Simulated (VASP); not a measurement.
# Quasiparticle energies of ZnSe (Stilleite) in VASP, part 3 of 3

How does the gap of ZnSe (Stilleite) change from the starting functional to GW? The cell is of the zinc-blende type, one of the forms listed for this formula. The start is a cell from a database of measured crystal structures.

VASP 6.6.1, plane waves and PAW; the level of theory is named at each step.

So far, quasiparticle gap on the mesh (eV): step 4 (G0W0, k-mesh 4×4×4) 2.39; step 7 (k-mesh 6×6×6) 2.45. Also gap on the k-mesh (eV): step 3 (empty bands, k-mesh 4×4×4) 1.27; step 5 (ground state, k-mesh 6×6×6) 1.28; step 8 (ground state, k-mesh 8×8×8) 1.28.

## Step 9: Empty bands, k-mesh 8×8×8

Level of this step: PBE; plane waves and PAW (Zn_GW, Se_GW) (VASP).

The empty bands are made again, for the run that follows.

Input file INCAR:

```
SYSTEM = ZnSe
PREC = Accurate
ENCUT = 350
ISMEAR = 0
SIGMA = 0.01
LREAL = .FALSE.
GGA = PE
NBANDS = 104
ALGO = Exact
NELM = 1
LWAVE = .TRUE.
LCHARG = .FALSE.
LOPTICS = .TRUE.
NEDOS = 1000
CSHIFT = 0.1
```

Input file POSCAR:

```
ZnSe
1.0
    0.0000000000      2.8338000000      2.8338000000
    2.8338000000      0.0000000000      2.8338000000
    2.8338000000      2.8338000000      0.0000000000
Zn Se
1 1
Direct
    0.0000000000      0.0000000000      0.0000000000
    0.2500000000      0.2500000000      0.2500000000
```

Input file KPOINTS:

```
Automatic mesh
0
Gamma
8 8 8
0 0 0
```

The projector-augmented-wave data sets are Zn_GW and Se_GW (PBE family, release 64).

On the command line:

```console
$ mpirun -np 8 vasp_std
```

Output:

```text
[... set-up lines as in an earlier step ...]
 entering main loop
       N       E                     dE             d eps       ncg     rms          rms(c)
DIA:   1    -0.602237034307E+01   -0.60224E+01    0.00000E+00     0   0.000E+00
   1 F= -.60223703E+01 E0= -.60223703E+01  d E =-.351925E-16
 writing wavefunctions
 optical routines
 imaginary and real dielectric function
 recalculating local potential from charge density
 direction            1
 direction            2
 direction            3
```

Elapsed: 4.2 s, on 8 MPI ranks of Intel Xeon 6975P-C (Granite Rapids), shared host; peak memory 1.2 GiB.

From OUTCAR (step 9):

```text
  Total        0.5926673      0.5926673      0.5926673     -0.0000000     -0.0000000     -0.0000000
  in kB       20.8633464     20.8633464     20.8633464     -0.0000000     -0.0000000     -0.0000000
  external PRESSURE =      20.8633464 kB  Pullay stress =       0.0000000 kB

 POSITION                                       TOTAL-FORCE (eV/Angst)
 -----------------------------------------------------------------------------------
      0.00000      0.00000      0.00000        -0.000000     -0.000000      0.000000
      1.41690      1.41690      1.41690         0.000000      0.000000     -0.000000
 -----------------------------------------------------------------------------------
    total drift:                               -0.000001     -0.000001      0.000000

  FREE ENERGIE OF THE ION-ELECTRON SYSTEM (eV)
  ---------------------------------------------------
  free  energy   TOTEN  =        -6.0223703431 eV

  energy  without entropy=       -6.0223703431  energy(sigma->0) =       -6.02237034

[... 1 part as in an earlier step ...]

[... 2 further parts left out ...]
[key lines of the parts left out:]
E-fermi :   2.6976
```

## Step 10: G0W0, k-mesh 8×8×8

This step: G0W0 on PBE; plane waves and PAW (Zn_GW, Se_GW) (VASP 6.6.1).

The mesh goes to 8×8×8.

Input file INCAR:

```
SYSTEM = ZnSe
PREC = Accurate
ENCUT = 350
ISMEAR = 0
SIGMA = 0.01
LREAL = .FALSE.
GGA = PE
NBANDS = 104
ALGO = EVGW0
NELMGW = 1
ENCUTGW = 100
NOMEGA = 48
PRECFOCK = Fast
NBANDSGW = 24
LWAVE = .FALSE.
LCHARG = .FALSE.
```

POSCAR is that of step 9.

KPOINTS is that of step 9.

On the command line:

```console
$ mpirun -np 8 vasp_std
```

Output:

```text
[banner, memory and clock lines left out]
running    8 mpi-ranks, on    1 nodes
[...]
[... a notice as in an earlier step ...]

 [... a notice as in an earlier step ...]

 LDA part: xc-table for (Slater+PW92), standard interpolation
 found WAVECAR, reading the header
 POSCAR, INCAR and KPOINTS ok, starting setup
[...]
reading WAVECAR
 the WAVECAR file was read successfully
 initial charge from wavefunction
 available memory per node:     68.22 GB, setting MAXMEM to     69861

 The Fermi energy was updated, please check that it is located mid-gap
 values below the HOMO (VB) or above the LUMO (CB) will cause erroneous energies
 E-fermi :   3.2842

 calculate exact exchange contribution
 the WAVEDER file was read successfully
energies w=
    0.000    0.000    0.548    0.000    1.094    0.000    1.635    0.000
    2.170    0.000    2.697    0.000    3.216    0.000    3.726    0.000
    4.225    0.000    4.716    0.000    5.198    0.000    5.672    0.000
[...]
total number of BLAS operations       4664.06 Gflops
NQ=  25    0.5000    0.3750    0.1250,
|.........|.........|.........|.........|.........|.........|.........|.........
 performed      57551000 updates of chi_q(r,r)
 total number of BLAS operations       4914.76 Gflops
NQ=  26   -0.3750    0.3750    0.1250,
|.........|.........|.........|.........|.........|.........|.........|.........
 performed      60982000 updates of chi_q(r,r)
 total number of BLAS operations       5211.67 Gflops
NQ=  27   -0.2500    0.3750    0.1250,
|.........|.........|.........|.........|.........|.........|.........|.........
 performed      63814000 updates of chi_q(r,r)
 total number of BLAS operations       5475.97 Gflops
NQ=  28   -0.3750    0.5000    0.1250,
|.........|.........|.........|.........|.........|.........|.........|.........
 performed      66072000 updates of chi_q(r,r)
 total number of BLAS operations       5671.37 Gflops
NQ=  29   -0.2500    0.5000    0.2500,
|.........|.........|.........|.........|.........|.........|.........|.........
 performed      67726000 updates of chi_q(r,r)
 total number of BLAS operations       5825.74 Gflops
 resolving degeneracies of screened two electron integrals

 calculate QP shifts <psi_nk| G(iteration)W_0 |psi_nk>: iteration 1
 entering main loop
```

It took 3.2 min on 8 MPI ranks; peak memory 3.2 GiB.

Parts of OUTCAR (step 10):

```text
 QP shifts <psi_nk| G(iteration)W_0 |psi_nk>: iteration 1
 for sc-GW calculations column KS-energies equals QP-energies in previous step
 and V_xc(KS)=  KS-energies - (<T + V_ion + V_H > + <T+V_H+V_ion>^1  + <V_x>^1)
 k-point   1 :       0.0000    0.0000    0.0000
  band No.  KS-energies  QP-energies   sigma(KS)   V_xc(KS)     V^pw_x(r,r')   Z            occupation Imag(sigma)
    ...
      6      -3.5230      -5.4130     -23.2755     -20.5046     -31.9431       0.6821       2.0000       0.1762
      7       2.6451       1.9680     -14.4534     -13.5689     -16.4017       0.7655       2.0000       0.0688
      8       2.6451       1.9680     -14.4534     -13.5689     -16.4017       0.7655       2.0000       0.0688
      9       2.6451       1.9680     -14.4534     -13.5689     -16.4017       0.7655       2.0000       0.0688
     10       3.9233       4.4286      -9.7158     -10.3525      -6.4682       0.7936       0.0000      -0.0569
     11       8.4451       8.8088      -9.2900      -9.7590      -5.1053       0.7752       0.0000      -0.0993
     12       8.4451       8.8088      -9.2900      -9.7590      -5.1053       0.7752       0.0000      -0.0993
     13       8.4451       8.8088      -9.2900      -9.7590      -5.1053       0.7752       0.0000      -0.0993
    ...

[... 1 part as in an earlier step ...]

[... 2 further parts left out ...]
[key lines of the parts left out:]
E-fermi :   3.2842
```

The gap is now 2.461 eV, +9 meV against the GW run before. Spin-orbit coupling is left out.

## Step 11: Summary

This step: GW series: G0W0 on PBE; plane waves and PAW (VASP 6.6.1).

No new run; the numbers come from the runs before.

Cost is wall time times ranks on a shared host, with the step that makes the empty bands. GW runs:

```csv
level,bands,ENCUTGW (eV),NOMEGA,k mesh,starting gap (eV),quasiparticle gap (eV),direct gap (eV),cost (core minutes)
G0W0,104,100,48,4x4x4,1.266,2.394,2.394,1.31
G0W0,104,100,48,6x6x6,1.277,2.451,2.451,6.48
G0W0,104,100,48,8x8x8,1.278,2.461,2.461,25.89
```

## Step 12: What came out

```
G0W0 on PBE, 104 bands, ENCUTGW 100 eV, NOMEGA 48, mesh 8×8×8 : 1.278 → 2.461 eV
G0W0 on PBE, 104 bands, ENCUTGW 100 eV, NOMEGA 48, mesh 4×4×4 : 1.266 → 2.394 eV
```

In words: G0W0 gives a quasiparticle gap of 2.461 eV on the mesh, 1.18 eV over the PBE gap on the same mesh. On mesh and path the starting valence top lies at Γ and the conduction bottom at Γ, so the starting gap is direct. Both points lie on the GW mesh. The steps of the series move the gap by +58, +9 meV; the last costs 4.0 times the one before. The last step lies within a tolerance of 30 meV, picked for this account, and the last two together move the gap by +67 meV. Every mesh holds the starting band edges. Bands and response cutoff weren't varied. In Zn_GW the d shell is in the valence without all the semicore s and p states of the same shell; those stay frozen in the core, and how far that moves the GW gap wasn't tested here. Spin-orbit coupling is left out; with Zn and Se in the cell it can split or shift band edges, by an amount that depends on which atoms form them and isn't tested here. Not tabulated here, as repeats of values shown or as unfit to read for their mesh, reference level or band range: eps2 curves (empty bands); eps1 curves and static values (empty bands); gaps (empty bands).

## Rerun on a finer frequency grid

The main run discussed here is from an earlier part, so its input isn't shown above.

VASP gave no warning about it, but the frequency grid of the run of G0W0 on PBE for ZnSe with 104 bands and a gap of 2.394 eV is coarse. NOMEGA = 48 has to cover frequencies up to 181 eV, and near 10 eV its points are 0.48 eV apart. A coarse grid also brings a wide broadening, because the default CSHIFT goes as OMEGAMAX/NOMEGA, and that shifts the quasiparticle levels.

The rerun takes more frequencies, sets the end of the grid's dense part (OMEGAMAX), and fixes CSHIFT so that grid and broadening can be tested one at a time. After a fresh ground state and empty bands, the GW step runs with these changes:

```diff
-NOMEGA = 48
+NOMEGA = 384
+MAXMEM = 1400
+OMEGAMAX = 30
+CSHIFT = 0.2
```

MAXMEM only caps each rank's memory. Started by `mpirun -np 4 vasp_std`, it gives these band edges in OUTCAR:

```text
 k-point   1 :       0.0000    0.0000    0.0000
  band No.  KS-energies  QP-energies   sigma(KS)   V_xc(KS)     V^pw_x(r,r')   Z            occupation Imag(sigma)
    ...
      9       2.6760       2.0534     -14.3969     -13.5650     -16.6356       0.7485       2.0000       0.0376
     10       3.9417       4.4113      -9.7386     -10.3488      -6.0456       0.7696       0.0000      -0.0483
```

All runs of the test:

| run | NOMEGA | OMEGAMAX (eV) | CSHIFT (eV) | spacing near 10 eV (eV) | gap (eV) | wall time |
| --- | --- | --- | --- | --- | --- | --- |
| first run | 48 | default | default | 0.48 | 2.394 | 8 s |
| the same again | 48 | default | default | 0.48 | 2.394 | 27 s |
| test | 192 | 30 | 0.4 | 0.29 | 2.393 | 31 s |
| test | 192 | 30 | 0.2 | 0.29 | 2.358 | 30 s |
| rerun | 384 | 30 | 0.2 | 0.15 | 2.358 | 37 s |
| test | 384 | 30 | 0.1 | 0.15 | 2.351 | 36 s |

Doubling the grid from 192 to 384 points moves the gap by under 1 meV. Halving the broadening from 0.4 to 0.2 eV moves it by 35 meV, and halving it again by 7 meV. The rerun is thus converged in the frequency integration to about 0.02 eV. The first run was on 8 MPI ranks of Intel Xeon 6975P-C (Granite Rapids), shared host. The new runs used another build of VASP 6.6.1, on 4 MPI ranks of AMD EPYC (Zen 3) in a virtual machine, shared host.

Each of these GW runs was repeated in this way:

| run | first gap (eV) | rerun (eV) | change (eV) | NOMEGA | last doubling (eV) | wall time, on various hosts |
| --- | --- | --- | --- | --- | --- | --- |
| G0W0 on PBE, 4×4×4 mesh | 2.394 | 2.358 | -0.036 | 48 → 384 | 0.000 | 8 s (8 ranks) → 37 s (4 ranks) |
| G0W0 on PBE, 6×6×6 mesh | 2.452 | 2.436 | -0.016 | 48 → 384 | 0.000 | 46 s (8 ranks) → 2.5 min (8 ranks) |
| G0W0 on PBE, 8×8×8 mesh (step 10) | 2.461 | 2.454 | -0.006 | 48 → 384 | 0.000 | 3.2 min (8 ranks) → 10 min (8 ranks) |

The coarse grids put every gap too high, by 0.01 to 0.04 eV. The reruns' values replace them. Differences between these gaps change by up to 0.029 eV. Anything else that rests on VASP's first quasiparticle levels still carries the first grid's error. Convergence in the bands, the response cutoff and the k mesh is a separate matter, which this test doesn't settle.

[Lines on the potential files, build, host, timing and source positions are cut from VASP's logs without a mark.]

[Logs are printed without paths, hosts, clocks, repeated set-up lines and the standing remarks that a program may print on its own settings, such as how far it seeks lower states.]

[Hosts, paths, dates, database ids (printed as entryN), source tags and the programs' standing remarks are cut or masked in the printed files.]

[Pressures printed for these runs are not shown converged in the cutoff: they can be off by several GPa and have the wrong sign.]

[In band tables of VASP the shares of atoms and orbitals are scaled to a sum of 1 inside the atoms' spheres.]
